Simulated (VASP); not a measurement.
# SrH12Br2O6 (P321) in VASP: single point with PBE

Aim: the single point of SrH12Br2O6 with PBE.

Program: VASP 6.6.1. These are calculated values, not measurements. Logs are shortened: lines on timing, memory, paths and dates and some standing lists are left out, and cuts for length are marked.

## Step 1: The cell of the first run

It takes space group P321 (No. 150, trigonal). The conventional cell has a = 8.204 Å, b = 8.204 Å, c = 4.159 Å, α = 90.00°, β = 90.00°, γ = 120.00°. Sr (site symmetry 32) has 9 O at 2.57 to 2.73 Å and 18 H at 3.22 to 3.29 Å within 3.4 Å. Within 1.3 Å of H (site symmetry 1) lie 1 O at 0.98 Å. H (site symmetry 1) has 1 O at 0.99 Å within 1.3 Å. Br (site symmetry 3) has 6 H at 2.35 to 2.38 Å within 3.1 Å. O (site symmetry 2) has 2 H at 0.99 Å within 1.3 Å. Within 1.3 Å of O (site symmetry 2) lie 2 H at 0.98 Å.

## Step 2: Single point, PBE

INCAR reads:

```
  PREC = Accurate
  ENCUT = 1340
  EDIFF = 1E-6
  ISMEAR = -1
  SIGMA = 0.02
  LREAL = Auto
  LASPH = True
  NELM = 120
  ALGO = Normal
  ISIF = 2
  LWAVE = False
  LCHARG = False
  GGA = PE
  NBANDS = 52
  GGA_COMPAT = False
```

KPOINTS reads:

```
regular mesh
0
Gamma
  3 3 5
```

POSCAR reads:

```
SrH12Br2O6
1.0
    8.2040000000      0.0000000000      0.0000000000
   -4.1020000000      7.1048724126      0.0000000000
    0.0000000000      0.0000000000      4.1590000000
Sr H Br O
1 12 2 6
Direct
    0.0000000000      0.0000000000      0.0000000000
    0.0958604894      0.4331783092      0.9056337415
    0.5668216908      0.6626821802      0.9056337415
    0.3373178198      0.9041395106      0.9056337415
    0.4331783092      0.0958604894      0.0943662585
    0.6626821802      0.5668216908      0.0943662585
    0.9041395106      0.3373178198      0.0943662585
    0.3446714694      0.2356021041      0.5135799596
    0.7643978959      0.1090693653      0.5135799596
    0.8909306347      0.6553285306      0.5135799596
    0.2356021041      0.3446714694      0.4864200404
    0.1090693653      0.7643978959      0.4864200404
    0.6553285306      0.8909306347      0.4864200404
    0.3333333333      0.6666666667      0.5847148165
    0.6666666667      0.3333333333      0.4152851835
    0.7838876809      0.0000000000      0.5000000000
    0.0000000000      0.7838876809      0.5000000000
    0.2161123191      0.2161123191      0.5000000000
    0.3132492948      0.0000000000      0.0000000000
    0.0000000000      0.3132492948      0.0000000000
    0.6867507052      0.6867507052      0.0000000000
```

Potentials or basis: VASP PAW PBE potentials, release 64 (Sr_sv, H_h, Br, O_h).

On the command line:

```sh
cat potpaw_PBE.64/Sr_sv/POTCAR potpaw_PBE.64/H_h/POTCAR potpaw_PBE.64/Br/POTCAR potpaw_PBE.64/O_h/POTCAR > POTCAR
mpirun -np 1 vasp_std > vasp.out
```

OUTCAR:

```text
PREC = Accurate
   ENCUT = 1340
   EDIFF = 1E-6
   ISMEAR = -1
   LREAL = Auto
   LASPH = True
   NELM = 120
   ISIF = 2
   GGA = PE

 ion  position               nearest neighbor table
   1  0.000  0.000  0.000-  20 2.57  21 2.57  19 2.57  18 2.73  17 2.73  17 2.73  18 2.73  16 2.73
                            16 2.73
   2  0.096  0.433  0.906-  20 0.98
   3  0.567  0.663  0.906-  21 0.98
   4  0.337  0.904  0.906-  19 0.98
   5  0.433  0.096  0.094-  19 0.98
   6  0.663  0.567  0.094-  21 0.98
   7  0.904  0.337  0.094-  20 0.98
   8  0.345  0.236  0.514-  18 0.99
   9  0.764  0.109  0.514-  16 0.99
  10  0.891  0.655  0.514-  17 0.99
  11  0.236  0.345  0.486-  18 0.99
  12  0.109  0.764  0.486-  17 0.99
  13  0.655  0.891  0.486-  16 0.99
  14  0.333  0.667  0.585-
  15  0.667  0.333  0.415-
  16  0.784  0.000  0.500-  13 0.99   9 0.99   1 2.73   1 2.73
  17  0.000  0.784  0.500-  10 0.99  12 0.99   1 2.73   1 2.73
  18  0.216  0.216  0.500-  11 0.99   8 0.99   1 2.73   1 2.73
  19  0.313  0.000  0.000-   4 0.98   5 0.98   1 2.57
  20  0.000  0.313  0.000-   2 0.98   7 0.98   1 2.57
  21  0.687  0.687  0.000-   6 0.98   3 0.98   1 2.57

  LATTYP: Found a hexagonal cell.
 ALAT       =     8.2040000000
 C/A-ratio  =     0.5069478303

  Lattice vectors:

 A1 = (   8.2040000000,   0.0000000000,   0.0000000000)
 A2 = (  -4.1020000000,   7.1048724126,   0.0000000000)
 A3 = (   0.0000000000,   0.0000000000,   4.1590000000)

Analysis of symmetry for initial positions (statically):
=====================================================================
 Subroutine PRICEL returns:
 Original cell was already a primitive cell.

 Routine SETGRP: Setting up the symmetry group for a
 hexagonal supercell.

 Subroutine GETGRP returns: Found  6 space group operations
 (whereof  6 operations were pure point group operations)
 out of a pool of 24 trial point group operations.

The static configuration has the point symmetry D_3 .

Analysis of symmetry for dynamics (positions and initial velocities):
=====================================================================
 Subroutine PRICEL returns:
 Original cell was already a primitive cell.

 Routine SETGRP: Setting up the symmetry group for a
 hexagonal supercell.

 Subroutine GETGRP returns: Found  6 space group operations
 (whereof  6 operations were pure point group operations)
 out of a pool of 24 trial point group operations.

The dynamic configuration has the point symmetry D_3 .

 Subroutine INISYM returns: Found  6 space group operations
 (whereof  6 operations are pure point group operations),
 and found     1 'primitive' translations

----------------------------------------------------------------------------------------

                                     Primitive cell

  volume of cell :     242.4213

  direct lattice vectors                    reciprocal lattice vectors
     8.204000000  0.000000000  0.000000000     0.121891760  0.070374241  0.000000000
    -4.102000000  7.104872413  0.000000000     0.000000000  0.140748481  0.000000000
     0.000000000  0.000000000  4.159000000     0.000000000  0.000000000  0.240442414

  length of vectors
     8.204000000  8.204000000  4.159000000     0.140748481  0.140748481  0.240442414

  position of ions in fractional coordinates (direct lattice)
     0.000000000  0.000000000  0.000000000
     0.095860489  0.433178309  0.905633741
     0.566821691  0.662682180  0.905633741
     0.337317820  0.904139511  0.905633741
     0.433178309  0.095860489  0.094366259
     0.662682180  0.566821691  0.094366259
[... 13 lines left out ...]
     0.000000000  0.313249295  0.000000000
     0.686750705  0.686750705  0.000000000

  ion indices of the primitive-cell ions
   primitive index   ion index
                 1           1
                 2           2
                 3           3
                 4           4
                 5           5
                 6           6
[... 13 lines left out ...]
                20          20
                21          21

----------------------------------------------------------------------------------------

 KPOINTS: regular mesh

Automatic generation of k-mesh.
 Grid dimensions read from file:
 generate k-points for:    3    3    5

 Generating k-lattice:

  Cartesian coordinates                     Fractional coordinates (reciprocal lattice)
     0.040630587  0.023458080  0.000000000     0.333333333 -0.000000000  0.000000000
     0.000000000  0.046916160  0.000000000     0.000000000  0.333333333  0.000000000
     0.000000000  0.000000000  0.048088483     0.000000000  0.000000000  0.200000000

  Length of vectors
     0.046916160  0.046916160  0.048088483

  Shift w.r.t. Gamma in fractional coordinates (k-lattice)
     0.000000000  0.000000000  0.000000000

 Subroutine IBZKPT returns following result:
 ===========================================

 Found     11 irreducible k-points:

 Following reciprocal coordinates:
            Coordinates               Weight
  0.000000  0.000000  0.000000      1.000000
  0.333333  0.000000  0.000000      6.000000
  0.333333  0.333333  0.000000      2.000000
  0.000000  0.000000  0.200000      2.000000
  0.333333  0.000000  0.200000      6.000000
  0.000000  0.333333  0.200000      6.000000
  0.333333  0.333333  0.200000      4.000000
  0.000000  0.000000  0.400000      2.000000
  0.333333  0.000000  0.400000      6.000000
  0.000000  0.333333  0.400000      6.000000
  0.333333  0.333333  0.400000      4.000000
   k-points           NKPTS =     11   k-points in BZ     NKDIM =     11   number of bands    NBANDS=     52
   number of dos      NEDOS =    301   number of ions     NIONS =     21
   total plane-waves  NPLWV = 480200
   dimension x,y,z NGX =    98 NGY =   98 NGZ =   50
   dimension x,y,z NGXF=   196 NGYF=  196 NGZF=  100
   ions per type =               1  12   2   6
   NGX,Y,Z   is equivalent  to a cutoff of  19.86, 19.86, 19.99 a.u.
   NGXF,Y,Z  is equivalent  to a cutoff of  39.72, 39.72, 39.97 a.u.
 SYSTEM =  unknown system
   PREC   = accura    normal or accurate (medium, high low for compatibility)
   ISTART =      0    job   : 0-new  1-cont  2-samecut
   ICHARG =      2    charge: 1-file 2-atom 10-const
   ISPIN  =      1    spin polarized calculation?
   LNONCOLLINEAR =      F non collinear calculations
   LSORBIT =      F    spin-orbit coupling
   LASPH  =      T    aspherical Exc in radial PAW
   ENCUT  = 1340.0 eV  98.49 Ry    9.92 a.u.  24.49 24.49 12.41*2*pi/ulx,y,z
   NELM   =    120;   NELMIN=  2; NELMDL= -5     # of ELM steps
   EDIFF  = 0.1E-05   stopping-criterion for ELM
   LREAL  =      T    real-space projection
   EDIFFG = 0.1E-04   stopping-criterion for IOM
   NSW    =      0    number of steps for IOM
   IBRION =     -1    ionic relax: 0-MD 1-quasi-New 2-CG
   NFREE  =      0    steps in history (QN), initial steepest desc. (CG)
   ISIF   =      2    stress and relaxation
   ISYM   =      2    0-nonsym 1-usesym 2-fastsym
   POTIM  = 0.5000    time-step for ionic-motion
   TEBEG  =    0.0;   TEEND  =   0.0 temperature during run
   PSTRESS=    0.0 pullay stress
   NELECT =      72.0000    total number of electrons
   NUPDOWN=      -1.0000    fix difference up-down
   EMIN   =  10.00;   EMAX   =-10.00  energy-range for DOS
   EFERMI =   0.00;   METHOD = LEGACY
   ISMEAR =    -1;   SIGMA  =   0.02  broadening in eV -4-tet -1-fermi 0-gaus
   EFERMI_NEDOS =   21; number of points for ismear=-14 and -15
   IALGO  =     38    algorithm
   IMIX   =      4    mixing-type and parameters
     AMIX     =   0.40;   BMIX     =  1.00
     AMIX_MAG =   1.60;   BMIX_MAG =  1.00
  volume/ion in A,a.u.               =      11.54        77.90
  Fermi-wavevector in a.u.,A,eV,Ry     =   1.092267  2.064085 16.232385  1.193047
  Thomas-Fermi vector in A             =   2.228529
   LORBIT       =      0    0 simple, 1 ext, 2 COOP (PROOUT), +10 PAW based schemes
   GGA     = PE    functional components
   LHFCALC =     F    Hartree Fock is set to
   AEXX    =    0.0000 exact exchange contribution
   IVDW    =     0    specifies the selected vdW correction
   LEPSILON=     F    determine dielectric tensor
   LRPA    =     F    only Hartree local field effects (RPA)
 non-spin polarized calculation
  energy-cutoff  :     1340.00
  volume of cell :      242.42
 maximum number of plane-waves:     27103
 NGX is ok and might be reduce to    98
   NGX = 49   NGY = 49   NGZ = 25

 number of electron      72.0000004 magnetization

 Free energy of the ion-electron system (eV)
  ---------------------------------------------------
  ext. energy  EPLUGINS =         0.00000000
  ---------------------------------------------------
  free energy    TOTEN  =      -100.79948009 eV

  energy without entropy =     -100.79948009  energy(sigma->0) =     -100.79948009

 E-fermi :  -0.5198     XC(G=0):  -7.9601

 val. band max:       -1.0407679635   @ k =   0.0000   0.0000   0.0000
 cond. band min:       3.2071864475   @ k =   0.0000   0.0000   0.0000
 fundamental gap:      4.2479544110
 Fermi energy:        -0.5197907494

 k-point     1 :       0.0000    0.0000    0.0000
  band No.  band energies     occupation
      1     -33.5447      2.00000
      2     -20.7824      2.00000
      3     -20.7070      2.00000
      4     -20.7070      2.00000
      5     -20.2835      2.00000
      6     -20.2835      2.00000
[... 40 lines left out ...]
     47       7.8915      0.00000
     48       7.8915      0.00000

 k-point     2 :       0.3333    0.0000    0.0000
  band No.  band energies     occupation
      1     -33.5444      2.00000
      2     -20.7737      2.00000
      3     -20.7159      2.00000
      4     -20.7095      2.00000
      5     -20.2840      2.00000
      6     -20.2824      2.00000
[... 40 lines left out ...]
     47       7.8226      0.00000
     48       7.8583      0.00000

 k-point     3 :       0.3333    0.3333    0.0000
  band No.  band energies     occupation
      1     -33.5444      2.00000
      2     -20.7685      2.00000
      3     -20.7160      2.00000
      4     -20.7160      2.00000
      5     -20.2830      2.00000
      6     -20.2830      2.00000
[... 40 lines left out ...]
     47       7.6297      0.00000
     48       7.8684      0.00000

 k-point     4 :       0.0000    0.0000    0.2000
  band No.  band energies     occupation
      1     -33.5409      2.00000
      2     -20.7850      2.00000
      3     -20.6912      2.00000
      4     -20.6874      2.00000
      5     -20.2891      2.00000
      6     -20.2844      2.00000
[... 295 lines left out ...]
     47       7.8209      0.00000
     48       7.8377      0.00000

 k-point    10 :       0.0000    0.3333    0.4000
  band No.  band energies     occupation
      1     -33.5351      2.00000
      2     -20.7873      2.00000
      3     -20.6631      2.00000
      4     -20.6593      2.00000
      5     -20.2992      2.00000
      6     -20.2939      2.00000
[... 40 lines left out ...]
     47       7.6351      0.00000
     48       7.7610      0.00000

 k-point    11 :       0.3333    0.3333    0.4000
  band No.  band energies     occupation
      1     -33.5351      2.00000
      2     -20.7855      2.00000
      3     -20.6639      2.00000
      4     -20.6606      2.00000
      5     -20.2999      2.00000
      6     -20.2959      2.00000
[... 40 lines left out ...]
     47       7.6517      0.00000
     48       8.0337      0.00000
 [bands above 48 left out]

------------------------ aborting loop because EDIFF is reached ----------------------------------------

  FORCE on cell =-STRESS in cart. coord.  units (eV):
  Direction    XX          YY          ZZ          XY          YZ          ZX
  --------------------------------------------------------------------------------------
  -------------------------------------------------------------------------------------
  Total        0.7045212      0.7045212      0.9890633     -0.0000000      0.0000000      0.0000000
  in kB        4.6562234      4.6562234      6.5367789     -0.0000000      0.0000000      0.0000000
  external PRESSURE =       5.2830752 kB  Pullay stress =       0.0000000 kB

 VOLUME and BASIS-vectors are now :
 -----------------------------------------------------------------------------
  energy-cutoff  :     1340.00
  volume of cell :      242.42
      direct lattice vectors                 reciprocal lattice vectors
     8.204000000  0.000000000  0.000000000     0.121891760  0.070374241  0.000000000
    -4.102000000  7.104872413  0.000000000     0.000000000  0.140748481  0.000000000
     0.000000000  0.000000000  4.159000000     0.000000000  0.000000000  0.240442414

 POSITION                                       TOTAL-FORCE (eV/Angst)
 -----------------------------------------------------------------------------------
      0.00000      0.00000      0.00000         0.000000      0.000000      0.000000
     -0.99046      3.07768      3.76653         0.006845      0.004014     -0.004977
      1.93188      4.70827      3.76653        -0.006899      0.003921     -0.004977
     -0.94142      6.42380      3.76653         0.000054     -0.007935     -0.004977
      3.16058      0.68108      0.39247         0.000054      0.007935      0.004977
      3.11154      4.02720      0.39247         0.006845     -0.004014      0.004977
[... 13 lines left out ...]
     -1.28495      2.22560      0.00000        -0.018646      0.032296     -0.000000
      2.81705      4.87928      0.00000        -0.018646     -0.032296      0.000000
 -----------------------------------------------------------------------------------
    total drift:                                0.000000      0.000000     -0.000000

  FREE ENERGIE OF THE ION-ELECTRON SYSTEM (eV)
  ---------------------------------------------------
  free  energy   TOTEN  =      -100.7994800859 eV

  energy  without entropy=     -100.7994800859  energy(sigma->0) =     -100.79948009
```

Run time: 20 min. Hardware: 1 thread of Intel Xeon Platinum 8175M at 2.50GHz (Skylake/Cascade Lake), shared host; peak memory 1.1 GiB.

Results:

- Free energy: -100.7995 eV
- Pressure: 0.5 GPa
- Largest force: 0.037 eV/Å
- Band gap on the k mesh: 4.25 eV

Forces in eV/Å, atoms in the order of the input:
```
Sr   0.000  0.000  0.000
H    0.007  0.004 -0.005
H   -0.007  0.004 -0.005
H    0.000 -0.008 -0.005
H    0.000  0.008  0.005
H    0.007 -0.004  0.005
H   -0.007 -0.004  0.005
H    0.009 -0.007  0.003
H    0.001  0.011  0.003
H   -0.010 -0.005  0.003
H   -0.010  0.005 -0.003
H    0.009  0.007 -0.003
H    0.001 -0.011 -0.003
Br   0.000  0.000 -0.007
Br   0.000  0.000  0.007
O    0.012  0.000  0.000
O   -0.006  0.010  0.000
O   -0.006 -0.010  0.000
O    0.037  0.000  0.000
O   -0.019  0.032  0.000
O   -0.019 -0.032  0.000
```

Stress tensor (GPa, compression positive):
```
0.47 0.00 0.00
0.00 0.47 0.00
0.00 0.00 0.65
```

Levels at points of the mesh, in eV from the valence-band top:
| k point | band 32 | band 33 | band 34 | band 35 | band 36 | band 37 | band 38 | band 39 | band 40 | band 41 |
| --- | --- | --- | --- | --- | --- | --- | --- | --- | --- | --- |
| (0.00, 0.00, 0.00) | -0.85 | -0.65 | -0.65 | -0.12 | 0.00 | 4.25 | 6.66 | 6.66 | 7.15 | 7.20 |

Follow-up:

There is a fault in the input of the VASP run above. LREAL = Auto evaluates the projectors on a real-space grid. That approximation is meant to save time in large cells, and LREAL = .FALSE. avoids its error.

So the calculation was run again with this line in the INCAR, all else as before:

```
LREAL = .FALSE.
```

|  | first run | second run |
| --- | --- | --- |
| energy per atom, σ → 0 (eV) | -4.8000 | -4.7977 |
| pressure (GPa) | 0.53 | 0.84 |
| gap on the k mesh (eV) | 4.25 | 4.25 |
| largest force on an atom (eV/Å) | 0.037 | 0.019 |

With the change the pressure rises by 0.31 GPa and the energy per atom rises by 0.0023 eV. As far as this setting goes, the second run's values are the better ones. The other settings and the input cell are as before, and weren't tested.

Both runs used VASP 6.6.1, the later one in a build with local bug fixes that don't change this comparison. The second took 12 min on one core of an Intel Xeon 6975P-C, on a shared host.
